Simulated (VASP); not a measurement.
Here is a VASP 6.6.1 calculation.

File INCAR:

```
PREC = Accurate ; ENCUT = 400
EDIFF = 1E-6 ; ISMEAR = -1
SIGMA = 0.2499 ; LREAL = Auto
LASPH = True ; NELM = 120
ALGO = Normal ; ISIF = 2
LWAVE = False ; LCHARG = False
GGA = PE ; ISYM = -1
NBANDS = 134 ; GGA_COMPAT = False
```

File KPOINTS:

```
explicit points
1
Reciprocal
  0.25000000   0.25000000   0.25000000 1
```

Contents of POSCAR:

```
HfTi9
1.0
    7.2123050000      0.3730170000      0.2320640000
    0.3730170000      7.2034180000     -0.0335060000
    0.2320640000     -0.0335060000      7.4116840000
Ti Hf
18 2
Direct
    0.5268730567      0.3887968663      0.5983391573
    0.8524166533      0.6796407648      0.7075873479
    0.0751566845      0.6020592455      0.1425155790
    0.7114886888      0.4129254537      0.8727995647
   -0.0830241319      0.9461274000      0.3467955267
    0.9187386635      0.0880297579      0.9310058761
    0.5829618615      0.0529130986      0.7958828850
    0.4942125658      0.8354930900      0.4348072701
    0.4096427818      0.4968403581      0.1110099662
    0.0262320221      0.3065023288      0.1652952499
    0.1926189714      0.3380808882      0.8540890045
    0.6932611588      0.7989887398      0.0959549758
    0.1644308788      0.9246351327      0.6672199378
    0.7625766422      0.4613411360      0.2934129558
    0.4207342961      0.6910142004      0.8241859526
    0.6054960042      0.2132415383      0.1865408787
    0.2180735411      0.5461603443      0.4990865275
    0.9086880430      0.2884910998      0.5407111799
    0.2978000343      0.9557897621      0.0508760256
    0.2629271731      0.1626503113      0.4453974063
```

Potentials or basis: VASP PAW PBE potentials, release 64 (Ti_sv, Hf_pv).

Run with:

```bash
$ cat potpaw_PBE.64/Ti_sv/POTCAR potpaw_PBE.64/Hf_pv/POTCAR > POTCAR
$ mpirun -np 1 vasp_std > vasp.out
```

**Question.** What does it give for the largest force?

**Answer.** 3.879 eV/Å.

**Question.** What does it give for the pressure?

**Answer.** -0.2 GPa.

Stress tensor (GPa, compression positive):
```
-0.39 -1.85 -1.24
-1.85  1.43  0.06
-1.24  0.06 -1.67
```

Caveat: the highest band isn't always empty, so the run may have too few bands; the atoms stand as in a frame of molecular dynamics.

Run time: the PBE single point behind this (20 atoms in its input) took 2.2 min on one MPI rank of AMD EPYC 9R45 (Zen 5). The host was shared with other jobs.

A second look at the settings:

The output of the VASP run above holds a warning:

```
Your highest band is occupied at some k-points! Unless you are
performing a calculation for an insulator or semiconductor, without
unoccupied bands, you have included TOO FEW BANDS!! Please increase
the parameter NBANDS in file INCAR to ensure that the highest band
is unoccupied at all k-points. It is always recommended to include
a few unoccupied bands to accelerate the convergence of
molecular-dynamics runs (even for insulators or semiconductors),
since the presence of unoccupied bands improves wavefunction
prediction and helps to suppress 'band-crossings'.
```

With 134 bands the highest one wasn't always empty. A run without an empty band can't tell whether further states should be occupied, and if they should, its results are off.

The run was repeated with this line in the INCAR, and nothing else changed:

```
NBANDS = 188
```

The warning no longer appears.

|  | first run | second run |
| --- | --- | --- |
| energy per atom, σ → 0 (eV) | -7.5671 | -7.5635 |
| largest force on an atom (eV/Å) | 3.879 | 3.875 |

With the change the energy per atom rises by 0.0036 eV. As far as this setting goes, the second run's values are the better ones. The other settings and the input cell are as before, and weren't tested.

Both runs used VASP 6.6.1, the later one in a build with local bug fixes that don't change this comparison. The second took 212 s on one core of an Intel Xeon Platinum 8375C, on a shared host.
